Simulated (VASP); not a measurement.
RuBr2: relaxation of cell and atoms with PBEsol

System: RuBr2, a slab with vacuum.

```
Ru Br
1.0
     3.77823    0.00000    0.00000
    -1.88911    3.27204    0.00000
     0.00000    0.00000   30.20011
Ru Br
1 2
Cartesian
  0.0000 0.0000 9.0000
  0.0000 2.1814 10.3117
  1.8891 1.0907 7.6883
```

```json
{"Program": "VASP 6.6.1", "Task": "relaxation of cell and atoms", "Functional": "PBEsol", "Potentials or basis": "VASP PAW PBE potentials, release 64 (Ru_pv, Br)", "Cutoff": "600 eV", "k mesh": "12 × 12 × 1", "Occupations": "fermi-dirac, width 0.02 eV", "Spin": "no spin polarisation", "Dipole correction": "yes", "Further INCAR settings": "ALGO = Normal; EDIFF = 1e-06; IBRION = 2; EDIFFG = -0.005; NSW = 80; ISIF = 3"}
```

| Item | Value |
| --- | --- |
| Relaxed cell | a = 3.721 Å, b = 3.721 Å, c = 29.887 Å, α = 90.00°, β = 90.00°, γ = 120.00° |
| Space group after relaxing (to 0.1 Å) | P-3m1 (No. 164) |
| Energy gained by relaxing | 14.0 meV/atom |
| Ionic steps | 8 |
| Largest force after relaxing | 0.003 eV/Å |
| Band gap on the k mesh | 1.08 eV |

Forces on the atoms (eV/Å):
```
Ru   0.000  0.000  0.000
Br   0.000  0.000  0.003
Br   0.000  0.000 -0.003
```

The path:
```csv
step,energy change (eV),largest force (eV/Å),pressure (GPa),volume (Å³)
1,0.0000,0.4893,-0.73,373.35
2,0.0088,0.6371,0.96,343.66
3,-0.0419,0.0045,-0.01,358.62
4,-0.0419,0.0153,0.01,358.33
5,-0.0419,0.0028,-0.01,358.53
6,-0.0419,0.0045,-0.01,358.50
7,-0.0419,0.0066,-0.01,358.47
8,-0.0420,0.0034,0.00,358.36
```

Final structure:
```
Ru Br
1.0
     3.72093    0.00000    0.00000
    -1.86047    3.22242    0.00000
     0.00000    0.00000   29.88705
Ru Br
1 2
Cartesian
  3.7209 0.0000 8.9067
  0.0000 2.1483 10.1944
  1.8605 1.0741 7.6190
```

Levels at points of the mesh, in eV from the valence-band top:
```
           k point  band 11  band 12  band 13  band 14  band 15  band 16  band 17  band 18
(0.00, 0.00, 0.00)    -2.68    -1.29    -1.29    -0.22     2.02     2.02     3.50     4.30
(0.50, 0.00, 0.00)    -3.66    -1.20    -0.54    -0.39     1.92     1.94     5.04     5.16
```

Run time: 7.8 min on 1 thread of Intel(R) Xeon(R) 6975P-C (Granite Rapids), on a shared host, peak memory 0.65 GiB.

Caveat: the relaxation moved the vacuum too, so the length across it says nothing of the material; the PAW data sets were made with another functional, which shifts forces and pressure a little.

A closer look at the VASP input:

There is a fault in the input of the VASP run above. ISIF = 3 relaxes the whole cell, including the vector across the vacuum. That length has no physical value to relax to, so the relaxed volume means nothing, and if the vacuum shrinks the periodic images begin to interact. Only the in-plane vectors should relax.

So the calculation was run again with this line in the INCAR, and nothing else changed:

```
LATTICE_CONSTRAINTS = .TRUE. .TRUE. .FALSE.
```

|  | first run | second run |
| --- | --- | --- |
| length of the vector across the vacuum (Å) | 29.887 | 30.200 |
| relaxed length of the first cell vector (Å) | 3.721 | 3.720 |
| relaxed length of the second cell vector (Å) | 3.721 | 3.720 |
| gap on the k mesh (eV) | 1.08 | 1.08 |

The first run's third vector and volume are artefacts of the relaxation. The in-plane vectors agree to 0.002 Å, so those stand.

Both runs used VASP 6.6.1, the later one in a build with local bug fixes that don't change this comparison. The second took 13 min on one core of an Intel Xeon Platinum 8375C, on a shared host.

The run was launched with:

```sh
cat potpaw_PBE.64/Ru_pv/POTCAR potpaw_PBE.64/Br/POTCAR > POTCAR
mpirun -np 1 vasp_std > vasp.out
```
